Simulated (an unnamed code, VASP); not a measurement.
## BN in two plane-wave programs

Wanted: the spread between two codes on one cell, functional and k mesh. The cell is taken from a series of runs on this material, whose earlier steps may have relaxed, scaled, displaced or heated it; both programs get it as it stands.

Program: the unnamed code. Level of theory: plane waves, with VASP 6.6.1 beside it; PBE with D3(BJ). Results are calculated unless marked as measured.

## (1) The structure

The cell holds 8 atoms: 4 B and 4 N. Cell: a = 2.506 Å, b = 2.506 Å, c = 43.780 Å, α = 90.0°, β = 90.0°, γ = 120.0°. Vacuum lies along c.

Coordinates:

```
B N
1.0
     2.50648    0.00000    0.00000
    -1.25324    2.17067    0.00000
     0.00000    0.00000   43.77997
B N
4 4
Direct
  0.33333 0.66667 0.18282
  0.66667 0.33333 0.25895
  0.33333 0.66667 0.33470
  0.66667 0.33333 0.41083
  0.66667 0.33333 0.18279
  0.33333 0.66667 0.25895
  0.66667 0.33333 0.33470
  0.33333 0.66667 0.41086
```

## (2) the unnamed code: zone-centre phonons, PBE with D3(BJ)

The unnamed code runs on its PAW soft_1 files.

Second derivatives magnify differences that forces hide, and they need a tight electronic threshold.

The input, input.yaml:

```yaml
crystal:
  lattice:
    - [2.5064753572, 0.0, 0.0]
    - [-1.2532376786, 2.1706713333, 0.0]
    - [0.0, 0.0, 43.77996844]
  atoms:
    - { symbol: B, position: [0.3333333333, 0.6666666667, 0.1828239334] }
    - { symbol: "N", position: [0.6666666667, 0.3333333333, 0.1827866541] }
    - { symbol: B, position: [0.6666666667, 0.3333333333, 0.2589521259] }
    - { symbol: "N", position: [0.3333333333, 0.6666666667, 0.2589500188] }
    - { symbol: B, position: [0.3333333333, 0.6666666667, 0.3346983706] }
    - { symbol: "N", position: [0.6666666667, 0.3333333333, 0.3347004777] }
    - { symbol: B, position: [0.6666666667, 0.3333333333, 0.4108265631] }
    - { symbol: "N", position: [0.3333333333, 0.6666666667, 0.4108638424] }
  periodic: [true, true, false]
kpoints:
  mp_grid: { grid: [12, 12, 1] }
hamiltonian:
  xc: pbe
  dispersion: d3bj
  pseudopotentials: { kind: paw, paw: { folder: soft_1 } }
scf:
  occupations: { method: fixed }
output:
  eigenvalues: true
phonons:
  method: dfpt
```

Started as:

```console
dft run input.yaml --threads 8 --pin off --max-ram 20480MiB --backend cpu --events-out ev --progress --plain --runs-dir out
```

Numbers of over 12 decimals in the logs are rounded to 6 here.

What it wrote:

```text
Warning: crystal.symmetry: narrowed to the stabiliser of the run's FFT grids — unitary ops 12 → 6. A phonons.method: dfpt run fills in the rows of the dynamical matrix that it does not solve by its symmetry operations, which is exact only for operations that map its FFT grids onto themselves: filled in by any other, the frequencies could depend on the order in which like atoms are typed, or, by more than the grids' own error, on where the crystal sits among the grids' points. Excluded: 6 operations. The run can therefore solve more perturbations, solve them on more k-points, or both, and cost more. [rest of the remark cut]
Engine: dft, aarch64-unknown-linux-gnu
Pseudopotentials: kind: paw
Pseudopotential: B, paw, valence charge 3, recommended cutoff 420 eV (normal), soft_1/B.paw
Pseudopotential: N, paw, valence charge 5, recommended cutoff 420 eV (normal), soft_1/N.paw
Functional definition: PBE
  parameter kappa = 0.804
  parameter beta = 0.066725
  exchange = pbe_x(kappa = kappa, mu = beta*pi^2/3)
  correlation = pbe_c(beta = beta)
Crystal: 8 atoms, lattice volume = 238.195 Å³
Basis set: ecut = 420 eV, 4653 PW (Γ), exchange–correlation on 36×36×600 points (8 copies of the dense FFT grid, shifted against one another)
Bands: 24, of which v1, the nominal top of the filled ones, is band 16 counted from 1 (15 counted from 0)
Symmetry: 12 space group operations
k-points: 43 of 144 (irreducible under 2 space group operations, time reversal used)
Non-local potential: B, projectors of the file, l = 0: 2, l = 1: 2, l = 2: 1
Non-local potential: N, projectors of the file, l = 0: 2, l = 1: 2, l = 2: 1
PAW form: soft (Blöchl's): semilocal exchange-correlation on the pseudo side does not see the compensation charge
PAW one-centre angular grid: B, 110 points (default); XC on 64 Gauss nodes
PAW one-centre angular grid: N, 110 points (default); XC on 64 Gauss nodes
Initial density: superposition of atomic densities (neutral atoms: chi_scale 0, normalization atom)
Initial wavefunctions: pseudopotential atomic-orbital guess
Functional: x = pbe(κ = 0.804, μ = 0.219515), c = pbe(β = 0.066725)
SCF iter   1: F=—  HF=-2177.628412 eV  |F-HF|=—  |Δ(HF+E_count)|=         —  Δρ=9.16e-2  dr2=2.00e1  ethr=3.10e-3  ⟨swp⟩=6.6  Hψ=6136  notcnv=0  defer=217
preconditioner: auto → Resta (q_TF=auto, 1.953 Å⁻¹)  ε∞=1.6  [insulator: Δε(μ)=6.213 eV  Ē_g=17.190 eV  n_scr=26 (ndim 8)  ℏωp=13.6 eV  f_vac=0.674  ε∞_Penn≈1.6  vacuum switching on, ρ_ref=2.1e-2 e/Å³]
SCF iter   2: F=—  HF=-2171.224622 eV  |F-HF|=—  |Δ(HF+E_count)|=    6.40e0  Δρ=3.69e-2  dr2=1.86e0  ethr=3.10e-3  ⟨swp⟩=4.4  Hψ=3199  notcnv=0  defer=228
SCF iter   3: F=—  HF=-2170.723626 eV  |F-HF|=—  |Δ(HF+E_count)|=   5.01e-1  Δρ=1.40e-2  dr2=3.29e-1  ethr=3.10e-3  ⟨swp⟩=2.7  Hψ=2215  notcnv=0  defer=223
SCF iter   4: F=—  HF=-2170.651480 eV  |F-HF|=—  |Δ(HF+E_count)|=   7.21e-2  Δρ=1.79e-3  dr2=3.31e-3  ethr=1.03e-3  ⟨swp⟩=3.9  Hψ=2219  notcnv=0  defer=252
SCF iter   5: F=—  HF=-2170.652852 eV  |F-HF|=—  |Δ(HF+E_count)|=   1.37e-3  Δρ=2.73e-4  dr2=1.81e-4  ethr=1.04e-5  ⟨swp⟩=4.3  Hψ=2507  notcnv=0  defer=258
SCF iter   6: F=—  HF=-2170.652867 eV  |F-HF|=—  |Δ(HF+E_count)|=   1.44e-5  Δρ=1.22e-4  dr2=2.90e-5  ethr=5.66e-7  ⟨swp⟩=2.5  Hψ=1712  notcnv=0  defer=258
SCF iter   7: F=—  HF=-2170.652862 eV  |F-HF|=—  |Δ(HF+E_count)|=   4.64e-6  Δρ=2.49e-5  dr2=6.62e-7  ethr=9.06e-8  ⟨swp⟩=2.8  Hψ=1808  notcnv=0  defer=250
SCF iter   8: F=—  HF=-2170.652786 eV  |F-HF|=—  |Δ(HF+E_count)|=   7.62e-5  Δρ=3.92e-6  dr2=4.98e-8  ethr=2.07e-9  ⟨swp⟩=3.0  Hψ=2057  notcnv=0  defer=253
SCF iter   9: F=—  HF=-2170.652786 eV  |F-HF|=—  |Δ(HF+E_count)|=   2.95e-9  Δρ=1.33e-6  dr2=3.37e-9  ethr=1.56e-10  ⟨swp⟩=3.3  Hψ=1851  notcnv=0  defer=252
SCF iter  10: F=—  HF=-2170.652786 eV  |F-HF|=—  |Δ(HF+E_count)|=   1.57e-9  Δρ=2.71e-7  dr2=1.13e-10  ethr=1.05e-11  ⟨swp⟩=2.7  Hψ=1766  notcnv=0  defer=252
SCF iter  11: F=-2170.652786 eV  HF=-2170.652786 eV  |F-HF|=1.46e-11  |Δ(HF+E_count)|=  1.01e-10  Δρ=5.06e-8  dr2=3.94e-12  ethr=1.00e-12  ⟨swp⟩=27.0  Hψ=13066  notcnv=0
SCF 1 converged in 11 iterations: F = -2170.652786 eV  dr2 = 3.94e-12
  greatest PAW one-centre occupation: 0.799 electrons in one spin orbital (limit 2), on the N atom at site 5 (counted from 0), in its partial waves of l = 0
DFPT response loops at Γ: preconditioner auto → none (the input reference at scf.mixing.eps_inf says where Resta's filter doesn't serve); β = 0.50; Broyden in place of MSR1
SCF converged after 11 iterations
Free energy (F): -2170.652786 eV
Harris-Foulkes:  -2170.652786 eV  (|F-HF|=1.46e-11)
Internal energy: -2170.652786 eV  (E = F + TS)
E sigma→0 (E₀):  -2170.652786 eV
Fermi energy:    -5.859729 eV
--- Per-component energies (eV) ---
  E_band       = -415.283567
  E_kinetic    = 725.123511
  E_local      = -114186.056071  (includes V_loc(G=0)·N_el)
  E_nonlocal   = 172.336395
  E_hartree    = 56710.988851
  E_xc         = -367.804147
  E_vxc        = -453.609166  (∫ρ·V_xc dr)
  E_paw        = -828.063341  (= ΣΔE_a)
  E_vpaw       = -95.059767  (= ΣTr[D̂ρ^β])
  E_aug_tail   = 0.003706  (compensation charges beyond the density's cutoff)
  E_ewald      = 55603.800865
  E_disp       = -0.982555  (pairwise vdW)
  E_smearing   = -0.000000  (= −TS)
  E_closure    = -0.000000  (closes the sum)
  Σ components = -2170.652786   (vs F -2170.652786, Δ=0.00e0)
--- Band table (eV; the first three rows and the last of 43) ---
  k-point 0: bands = [... 12 lower, -7.1721, -7.1721, -7.1698, -7.1698, -0.9442 (-0.9444°), -0.7878 (-0.7884°), 0.1231, 0.4568, ... 4 higher]
  k-point 1: bands = [... 12 lower, -7.4662, -7.4486, -7.4294, -7.4263, -0.7111 (-0.7113°), -0.5645 (-0.5651°), 0.3480, 0.6794, ... 4 higher]
  k-point 2: bands = [... 12 lower, -8.0977, -8.0773, -8.0567, -8.0520, -0.0544 (-0.0546°), 0.0777 (0.0772°), 0.9640, 1.3335, ... 4 higher]
  k-point 42: bands = [... 12 lower, -7.5105, -7.1723, -6.7811, -6.4664, -0.3118, -0.2284, -0.0479, 0.1523, ... 4 higher]
  ° read free of the cell's end (the report's vacuum.weakly_bound_levels)
--- Phonons (Γ-DFPT): 16 representative perturbations + reference, on 43 of 144 k-points (Σ response iterations 76) ---
  ASR residual: 4.961e-5 → 0.000e0 eV/Å²; symmetrization residual: 4.114e-6 eV/Å²
  The last average, over the group as it would stand without the narrowing to the FFT grids, took up to 4.621e-6 eV/Å² of the zone centre's force constants
  pairwise dispersion correction: d3bj (s6 = 1.0, s8 = 0.7875, a1 = 0.4289, a2_bohr = 4.4407), with the weights of each atom's references fixed at the reference crystal's, and the forces and stress that the weights' published response gives there kept as a pressure on the atom's counted neighbours (hamiltonian.dispersion)
  ASR residual per site (eV/Å²): 2.51e-5 4.55e-5 4.96e-5 2.06e-5 3.38e-5 3.29e-5 2.25e-5 4.58e-5
  Γ frequencies (cm⁻¹): 0.00 0.00 0.00 17.11 17.11 31.14 31.14 41.45 41.45 42.98 79.30 106.12 796.73 799.00 801.41 803.22 1353.01 1353.01 1353.03 1353.03 1353.45 1353.45 1353.46 1353.46
  non-analytic LO–TO correction: not included (Born effective charges unavailable; polar crystals: no LO–TO splitting at Γ)
```

Run time: 62 s. Hardware: 8 threads of Arm Neoverse V1, shared host; peak memory 1.3 GiB.

[end of part 1 of 3]

[Lines on the potential files, build, host, timing and source positions are cut from VASP's logs without a mark.]

[Logs are printed without paths, hosts, clocks, repeated set-up lines and the standing remarks that a program may print on its own settings, such as how far it seeks lower states.]

[Hosts, paths, dates, database ids (printed as entryN), source tags and the programs' standing remarks are cut or masked in the printed files.]

[VASP runs that did not converge can be left out without a line of their own.]
